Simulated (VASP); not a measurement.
Runs of VASP 6.6.1 on ZrAl3N4. The structure is that of space group Pm-3m (No. 221), or close to it. The cells are those of the table. 

| task | spin | cell | k mesh | cutoff (eV) | gap on the mesh (eV) | pressure (GPa) | relaxed volume (Å³/atom) |
| --- | --- | --- | --- | --- | --- | --- | --- |
| single point | off | a = 4.716 Å, 8 atoms | 4 × 4 × 4 | 520 | none | -32.9 | - |
| single point | off | a = 4.298 Å, 8 atoms | 4 × 4 × 4 | 520 | none | 0.0 | - |
| single point | collinear, ferromagnetic start | a = 4.298 Å, 8 atoms | 4 × 4 × 4 | 520 | none | 0.0 | - |
| relaxation of cell and atoms | off | relaxed from a = 4.298 Å, 8 atoms | 10 × 10 × 10 | 600 | - | 0.0 | 9.86 |
| relaxation of cell and atoms | off | relaxed from a = 4.716 Å, 8 atoms | 4 × 4 × 4 | 600 | - | 0.1 | (a) |

Alike in all rows: level PBE; potentials or basis VASP PAW PBE potentials, release 64 (Zr_sv, Al, N); smearing gaussian 0.1 eV.

Q: Fill in the values left out.

A: (a) 9.90.

Caveats: some runs use coarse meshes; the bands computed are all filled at some k points, so no gap is given (some runs); the volume moved by over 15 % at a fixed basis, so the end points are rough (some runs).

A k mesh can miss the band edges, and the runs leave out spin-orbit coupling on Zr.

A gap of «none» marks levels without a gap at the run's occupations.

Wall-clock times with 8 atoms in the input: PBE single point (3 runs), 9.5 to 20 s each; PBE cell relaxation (2 runs), 64 s to 2.8 min each. They ran on one MPI rank of Intel Xeon 6975P-C (Granite Rapids). Launch command: `mpirun -np 1 vasp_std > vasp.out`. This isn't a like-for-like benchmark. The hosts were shared with other jobs.

Follow-up:

There is a warning in the output of one of the VASP runs behind these results (ZrAl3N4, PBE, 4×4×4 mesh):

```
Your highest band is occupied at some k-points! Unless you are
performing a calculation for an insulator or semiconductor, without
unoccupied bands, you have included TOO FEW BANDS!! Please increase
the parameter NBANDS in file INCAR to ensure that the highest band
is unoccupied at all k-points. It is always recommended to include
a few unoccupied bands to accelerate the convergence of
molecular-dynamics runs (even for insulators or semiconductors),
since the presence of unoccupied bands improves wavefunction
prediction and helps to suppress 'band-crossings'.
```

With 25 bands the highest one wasn't always empty. A run without an empty band can't tell whether further states should be occupied, and if they should, its results are off.

The run was repeated with this line in the INCAR, all else as before:

```
NBANDS = 35
```

The warning no longer appears.

|  | first run | second run |
| --- | --- | --- |
| energy per atom, σ → 0 (eV) | -7.6095 | -7.6124 |
| relaxed volume per atom (Å³) | 9.90 | 9.91 |

With the change the energy per atom falls by 0.0029 eV. As far as this setting goes, the second run's values are the better ones. But the second run ends far from its input cell, whose plane waves it kept, so it should be relaxed again from there. The other settings and the input cell are as before, and weren't tested.

Both runs used VASP 6.6.1, the later one in a build with local bug fixes that don't change this comparison. The second took 104 s on one core of an Intel Xeon Platinum 8259CL, on a shared host.
